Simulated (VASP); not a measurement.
# How thick must a slab of Ru(0001) be? (continued)

Aim: follow surface energy, work function and relaxation of Ru(0001) with the number of layers.

Main program and level: VASP 6.6.1; PBE; plane waves and PAW (Ru).

Report form: the programs' logs are mostly left out.

## 5. The vacuum level, layers 4

A static run writes the electrostatic potential without exchange and correlation (LVHAR), which is flat in the vacuum and gives the level to count from. The dipole correction cancels the field that unlike faces would set up across the vacuum.

INCAR: that of step 4 with these lines changed.

```diff
@@ -16,7 +16,6 @@
 KPAR = 4
-IBRION = 2
-NSW = 50
-ISIF = 2
-EDIFFG = -0.01
-POTIM = 0.4
-MAXMIX = 40
+IDIPOL = 3
+LDIPOL = .TRUE.
+DIPOL = 0.5 0.5 0.5
+LVHAR = .TRUE.
+LVACPOTAV = .TRUE.
```

Contents of POSCAR:

```
Ru
1.0
    2.7165857857      0.0000000000      0.0000000000
    1.3582928928      2.3526323020      0.0000000000
    0.0000000000      0.0000000000     21.4117631913
Ru
4
Direct
    0.6666666700      0.6666666700      0.3532797275
    0.0000000000      0.0000000000      0.4498034821
    0.6666666700      0.6666666700      0.5501965179
    0.0000000000      0.0000000000      0.6467202725
```

KPOINTS is that of step 4.

Run with:

```
$ mpirun -np 4 vasp_std
```

The job ended after 14 s (4 MPI ranks; peak memory 0.46 GiB).

This step gave:

```yaml
electronic_cycles: 23
dipole_moment: 0, 0, 0 e·Å
vacuum_levels: 7.035, 7.035 eV
work_functions_of_the_upper_and_lower_face: 5.008, 5.008 eV
```

The planar average of the electrostatic potential oscillates, so the rows of the table below give means over windows of 1 Å about each position, cut where the curve ends. Its maxima inside the range that stand out by 2 % of the span (Å: eV): 8.6: -2.70, 10.7: -1.76, 12.8: -2.70. Its minima: 7.6: -21.4, 9.6: -21.8, 11.8: -21.8, 13.8: -21.4.

Zero at the Fermi level. Table of planar average of the electrostatic potential by height; means over each step:

height (Å), planar average of the electrostatic potential (eV) and a bar from the least value:
```
        0        5.0 ##############################
        1        5.0 ##############################
        2        5.0 ##############################
        3        5.0 ##############################
        4        5.0 ##############################
        5        4.9 ##############################
        6        3.5 ############################
        7      -11.1 #########
        8      -14.2 #####
        9      -11.0 #########
       10      -15.7 ###
       11       -8.1 #############
       12      -17.8 
       13       -7.7 #############
       14      -18.0 
       15        0.2 ########################
       16        4.7 ##############################
       17        5.0 ##############################
       18        5.0 ##############################
       19        5.0 ##############################
       20        5.0 ##############################
       21        5.0 ##############################
```

The vacuum level lies 5.01 eV above the Fermi level at the upper face; both faces agree, as the slab has next to no dipole.

The program found no field-free point at its default tolerance, but its printed level agrees with the flat part of the planar average.

## 6. Relaxing the slab, layers 5

System of this step: Ru(0001). The cell holds 5 atoms: 5 Ru. Its edges and angles: a = 2.717 Å, b = 2.717 Å, c = 23.549 Å, α = 90.0°, β = 90.0°, γ = 60.0°. It derives from Ru. 5 layers of hcp Ru, cut at this functional's lattice. Vacuum lies along c.

Contents of INCAR:

```
SYSTEM = Ru
PREC = Normal
ENCUT = 320
EDIFF = 1E-06
NELM = 120
ISMEAR = 1
SIGMA = 0.15
LREAL = .FALSE.
ALGO = Fast
GGA = PE
NBANDS = 26
LASPH = .TRUE.
LORBIT = 11
LWAVE = .FALSE.
LCHARG = .FALSE.
KPAR = 4
IBRION = 2
NSW = 50
ISIF = 2
EDIFFG = -0.01
POTIM = 0.4
MAXMIX = 40
```

Contents of POSCAR:

```
Ru
1.0
    2.7165857857      0.0000000000      0.0000000000
    1.3582928928      2.3526323020      0.0000000000
    0.0000000000      0.0000000000     23.5490175884
Ru
5
Direct
    0.0000000000      0.0000000000      0.3184846200
    0.6666666700      0.6666666700      0.4092423100
    0.0000000000      0.0000000000      0.5000000000
    0.6666666700      0.6666666700      0.5907576900
    0.0000000000      0.0000000000      0.6815153800
```

KPOINTS is that of step 5.

Run with:

```
$ mpirun -np 4 vasp_std
```

It took 2 min on 4 MPI ranks; peak memory 0.52 GiB.

Step by step:

| step | energy less that of the first step (eV) | largest force (eV/Å) |
| --- | --- | --- |
| 1 | 0.0000 | 0.7446 |
| 2 | -0.0497 | 0.2433 |
| 3 | -0.0527 | 0.0939 |
| 4 | -0.0539 | 0.0751 |
| 5 | -0.0556 | 0.0443 |
| 6 | -0.0560 | 0.0427 |
| 7 | -0.0564 | 0.0144 |
| 8 | -0.0564 | 0.0137 |
| 9 | -0.0564 | 0.0140 |
| 10 | -0.0564 | 0.0041 |

The atoms that moved most (Å):

```csv
atom,dx,dy,dz,length
Ru5,0.000,0.000,-0.057,0.057
Ru1,0.000,0.000,0.057,0.057
Ru4,0.000,0.000,0.020,0.020
Ru2,0.000,0.000,-0.020,0.020
```

The relaxed structure:

```
Ru
1.0
     2.71659    0.00000    0.00000
     1.35829    2.35263    0.00000
     0.00000    0.00000   23.54902
Ru
5
Cartesian
  0.0000 0.0000 7.5574
  2.7166 1.5684 9.6174
  0.0000 0.0000 11.7745
  2.7166 1.5684 13.9316
  0.0000 0.0000 15.9916
```

The run ended after 10 ionic steps, 0.056 eV below its first step, once the forces on the free atoms met EDIFFG = -0.01.

## 7. The vacuum level, layers 5

INCAR: that of step 6 with these lines changed.

```diff
@@ -16,7 +16,6 @@
 KPAR = 4
-IBRION = 2
-NSW = 50
-ISIF = 2
-EDIFFG = -0.01
-POTIM = 0.4
-MAXMIX = 40
+IDIPOL = 3
+LDIPOL = .TRUE.
+DIPOL = 0.5 0.5 0.5
+LVHAR = .TRUE.
+LVACPOTAV = .TRUE.
```

Contents of POSCAR:

```
Ru
1.0
    2.7165857857      0.0000000000      0.0000000000
    1.3582928928      2.3526323020      0.0000000000
    0.0000000000      0.0000000000     23.5490175884
Ru
5
Direct
    0.0000000000      0.0000000000      0.3209235943
    0.6666666700      0.6666666700      0.4083996170
    0.0000000000      0.0000000000      0.5000000000
    0.6666666700      0.6666666700      0.5916003830
    0.0000000000      0.0000000000      0.6790764057
```

KPOINTS is that of step 6.

Run with:

```
$ mpirun -np 4 vasp_std
```

The job ended after 36 s (4 MPI ranks; peak memory 0.55 GiB; 2.1 min of CPU time).

The planar average of the electrostatic potential oscillates, so the rows of the table below give means over windows of 2.07 Å about each position, cut where the curve ends. Its maxima inside the range that stand out by 2 % of the span (Å: eV): 8.6: -2.90, 10.7: -1.67, 12.9: -1.67, 14.9: -2.90. Its minima: 7.5: -21.3, 9.6: -21.9, 11.8: -21.7, 14.0: -21.9, 16.0: -21.3.

Zero at the Fermi level. Planar average of the electrostatic potential against height; means over each step:

```
height (Å)  planar average of the electrostatic potential (eV)
      1.03                                                4.93
      3.10                                                4.93
      5.17                                                4.54
      7.24                                               -11.5
      9.31                                               -13.1
     11.38                                               -12.5
     13.45                                               -12.5
     15.52                                               -12.8
     17.59                                                1.79
     19.66                                                4.92
     21.73                                                4.93
```

The vacuum level lies 4.93 eV above the Fermi level at the upper face; both faces agree, as the slab has next to no dipole.

The program found no field-free point at its default tolerance, but its printed level agrees with the flat part of the planar average.

## 8. Relaxing the slab, layers 6

System of this step: Ru(0001). The cell holds 6 atoms: 6 Ru. Cell: a = 2.717 Å, b = 2.717 Å, c = 25.686 Å, α = 90.0°, β = 90.0°, γ = 60.0°. It derives from Ru. 6 layers of hcp Ru, cut at this functional's lattice. Vacuum lies along c.

Contents of INCAR:

```
SYSTEM = Ru
PREC = Normal
ENCUT = 320
EDIFF = 1E-06
NELM = 120
ISMEAR = 1
SIGMA = 0.15
LREAL = .FALSE.
ALGO = Fast
GGA = PE
NBANDS = 30
LASPH = .TRUE.
LORBIT = 11
LWAVE = .FALSE.
LCHARG = .FALSE.
KPAR = 4
IBRION = 2
NSW = 50
ISIF = 2
EDIFFG = -0.01
POTIM = 0.4
MAXMIX = 40
```

Contents of POSCAR:

```
Ru
1.0
    2.7165857857      0.0000000000      0.0000000000
    1.3582928928      2.3526323020      0.0000000000
    0.0000000000      0.0000000000     25.6862719855
Ru
6
Direct
    0.6666666700      0.6666666700      0.2919847600
    0.0000000000      0.0000000000      0.3751908600
    0.6666666700      0.6666666700      0.4583969500
    0.0000000000      0.0000000000      0.5416030500
    0.6666666700      0.6666666700      0.6248091400
    0.0000000000      0.0000000000      0.7080152400
```

KPOINTS is that of step 7.

Run with:

```
$ mpirun -np 4 vasp_std
```

Run time: 2.4 min. Hardware: 4 MPI ranks; peak memory 0.58 GiB; 9.1 min of CPU time.

Step by step:

```
step  energy less that of the first step (eV)  largest force (eV/Å)
   1                                   0.0000                0.7874
   2                                  -0.0651                0.3193
   3                                  -0.0726                0.1384
   4                                  -0.0751                0.0719
   5                                  -0.0755                0.0600
   6                                  -0.0762                0.0486
   7                                  -0.0776                0.0203
   8                                  -0.0768                0.0518
   9                                  -0.0778                0.0111
  10                                  -0.0778                0.0113
  11                                  -0.0778                0.0143
  12                                  -0.0778                0.0026
```

The atoms that moved most (Å):

```csv
atom,dx,dy,dz,length
Ru1,0.000,0.000,0.071,0.071
Ru6,0.000,0.000,-0.071,0.071
Ru3,0.000,0.000,-0.018,0.018
Ru4,0.000,0.000,0.018,0.018
Ru5,0.000,0.000,0.016,0.016
Ru2,0.000,0.000,-0.016,0.016
```

The relaxed structure:

```xyz
6
Lattice="2.7166 0.0000 0.0000 1.3583 2.3526 0.0000 0.0000 0.0000 25.6863" Properties=species:S:1:pos:R:3
Ru    2.7166    1.5684    7.5708
Ru    0.0000    0.0000    9.6209
Ru    2.7166    1.5684   11.7562
Ru    0.0000    0.0000   13.9301
Ru    2.7166    1.5684   16.0654
Ru    0.0000    0.0000   18.1155
```

The run ended after 12 ionic steps, 0.078 eV below its first step, once the forces on the free atoms met EDIFFG = -0.01.

The program warns that the highest band is occupied in this run, so too few bands may distort its numbers.

## 9. The vacuum level, layers 6

INCAR: that of step 8 with these lines changed.

```diff
@@ -16,7 +16,6 @@
 KPAR = 4
-IBRION = 2
-NSW = 50
-ISIF = 2
-EDIFFG = -0.01
-POTIM = 0.4
-MAXMIX = 40
+IDIPOL = 3
+LDIPOL = .TRUE.
+DIPOL = 0.5 0.5 0.5
+LVHAR = .TRUE.
+LVACPOTAV = .TRUE.
```

Contents of POSCAR:

```
Ru
1.0
    2.7165857857      0.0000000000      0.0000000000
    1.3582928928      2.3526323020      0.0000000000
    0.0000000000      0.0000000000     25.6862719855
Ru
6
Direct
    0.6666666700      0.6666666700      0.2947410509
    0.0000000000      0.0000000000      0.3745537877
    0.6666666700      0.6666666700      0.4576832614
    0.0000000000      0.0000000000      0.5423167386
    0.6666666700      0.6666666700      0.6254462123
    0.0000000000      0.0000000000      0.7052589491
```

KPOINTS is that of step 8.

Run with:

```
$ mpirun -np 4 vasp_std
```

Wall time 37 s (4 MPI ranks); peak memory 0.55 GiB.

The program warns that the highest band is occupied in this run, so too few bands may distort its numbers.

The vacuum level lies 5.01 eV above the Fermi level at the upper face; both faces agree, as the slab has next to no dipole.

The program found no field-free point at its default tolerance, but its printed level agrees with the flat part of the planar average.

## 10. Surface relaxation, layers 7

System of this step: Ru(0001). The cell holds 7 atoms: 7 Ru. Cell: a = 2.717 Å, b = 2.717 Å, c = 27.824 Å, α = 90.0°, β = 90.0°, γ = 60.0°. It derives from Ru. 7 layers of hcp Ru, cut at this functional's lattice. Vacuum lies along c.

Contents of INCAR:

```
SYSTEM = Ru
PREC = Normal
ENCUT = 320
EDIFF = 1E-06
NELM = 120
ISMEAR = 1
SIGMA = 0.15
LREAL = .FALSE.
ALGO = Fast
GGA = PE
NBANDS = 35
LASPH = .TRUE.
LORBIT = 11
LWAVE = .FALSE.
LCHARG = .FALSE.
KPAR = 4
IBRION = 2
NSW = 50
ISIF = 2
EDIFFG = -0.01
POTIM = 0.4
MAXMIX = 40
```

Contents of POSCAR:

```
Ru
1.0
    2.7165857857      0.0000000000      0.0000000000
    1.3582928928      2.3526323020      0.0000000000
    0.0000000000      0.0000000000     27.8235263826
Ru
7
Direct
    0.0000000000      0.0000000000      0.2695560500
    0.6666666700      0.6666666700      0.3463707000
    0.0000000000      0.0000000000      0.4231853500
    0.6666666700      0.6666666700      0.5000000000
    0.0000000000      0.0000000000      0.5768146500
    0.6666666700      0.6666666700      0.6536293000
    0.0000000000      0.0000000000      0.7304439500
```

KPOINTS is that of step 9.

Run with:

```
$ mpirun -np 4 vasp_std
```

Elapsed: 2.8 min, on 4 MPI ranks; peak memory 0.65 GiB.

Relaxation path:

```
step  energy less that of the first step (eV)  largest force (eV/Å)
   1                                   0.0000                0.7752
   2                                  -0.0605                0.3077
   3                                  -0.0675                0.1251
   4                                  -0.0693                0.0572
   5                                  -0.0697                0.0373
   6                                  -0.0697                0.0374
   7                                  -0.0700                0.0310
   8                                  -0.0707                0.0253
   9                                  -0.0709                0.0410
  10                                  -0.0710                0.0282
  11                                  -0.0710                0.0382
  12                                  -0.0711                0.0043
```

The atoms that moved most (Å):

```
atom     dx     dy      dz  length
 Ru1  0.000  0.000   0.066   0.066
 Ru7  0.000  0.000  -0.066   0.066
 Ru6  0.000  0.000   0.019   0.019
 Ru2  0.000  0.000  -0.019   0.019
 Ru3  0.000  0.000  -0.013   0.013
 Ru5  0.000  0.000   0.013   0.013
```

Final coordinates:

```xyz
7
Lattice="2.7166 0.0000 0.0000 1.3583 2.3526 0.0000 0.0000 0.0000 27.8235" Properties=species:S:1:pos:R:3
Ru    0.0000    0.0000    7.5657
Ru    2.7166    1.5684    9.6182
Ru    0.0000    0.0000   11.7612
Ru    2.7166    1.5684   13.9118
Ru    0.0000    0.0000   16.0623
Ru    2.7166    1.5684   18.2053
Ru    0.0000    0.0000   20.2578
```

The run ended after 12 ionic steps, 0.071 eV below its first step, once the forces on the free atoms met EDIFFG = -0.01.

The program warns that the highest band is occupied in this run, so too few bands may distort its numbers.

## A check: too few bands

The log of the work-function run of Ru at PBE with 6 atoms has this warning:

```text
|               ----> ADVICE to this user running VASP <----                  |
|     Your highest band is occupied at some k-points! Unless you are          |
|     performing a calculation for an insulator or semiconductor, without     |
|     unoccupied bands, you have included TOO FEW BANDS!! Please increase     |
|     the parameter NBANDS in file INCAR to ensure that the highest band      |
|     is unoccupied at all k-points. It is always recommended to include      |
|     a few unoccupied bands to accelerate the convergence of                 |
|     molecular-dynamics runs (even for insulators or semiconductors),        |
|     since the presence of unoccupied bands improves wavefunction            |
|     prediction and helps to suppress 'band-crossings'.                      |
```

With 30 bands, the top one holds electrons at some k points. With no empty band above it, the run can't tell whether further states should hold some too. If they should, the Fermi level and all that follows from it are off.

The log of the same run has this warning:

```text
|     Did not find any points to average over, which means that no vacuum     |
|     field-free region was found. Please increase the size of  your cell     |
|     in the dimension of the dipole correction to obtain accurate            |
|     workfunction values.                                                    |
```

Levels are measured from the potential in the vacuum, so it has to be flat there. Widening the vacuum shows whether it was wide enough.

The rerun has more bands and has 16 Å more vacuum, with the slab unchanged. Changes to INCAR:

```diff
-NBANDS = 30
+NBANDS = 48
```

The runs of the test:

| run | bands | cell height (Å) | work function, upper face (eV) | wall time |
| --- | --- | --- | --- | --- |
| first run | 30 | 25.7 | 5.013 | 37 s |
| the same again | 30 | 25.7 | 5.013 | 15 s |
| test | 40 | 33.7 | 5.014 | 28 s |
| rerun | 48 | 41.7 | 5.014 | 40 s |

The last two rows agree within 0.001 eV, so these results are converged in these settings to about that. The warning on the bands is gone from the rerun's log. The rerun's log still has the warning on the vacuum. The first run was on 4 MPI ranks of AMD EPYC 7R43 (Zen 3), shared host. The new runs used another build of VASP 6.6.1, on 4 MPI ranks of AMD EPYC (Zen 3) in a virtual machine, shared host.

The work function at the upper face goes from 5.013 to 5.014 eV (0.0 %). The other numbers above are still those of the first settings.

(Continued in part 2 of 3.)

[Lines on the potential files, build, host, timing and source positions are cut from VASP's logs without a mark.]

[Logs are printed without paths, hosts, clocks, repeated set-up lines and the standing remarks that a program may print on its own settings, such as how far it seeks lower states.]

[Hosts, paths, dates, database ids (printed as entryN), source tags and the programs' standing remarks are cut or masked in the printed files.]

[Runs that stopped without an error message from VASP are left out.]

[In band tables of VASP the shares of atoms and orbitals are scaled to a sum of 1 inside the atoms' spheres.]
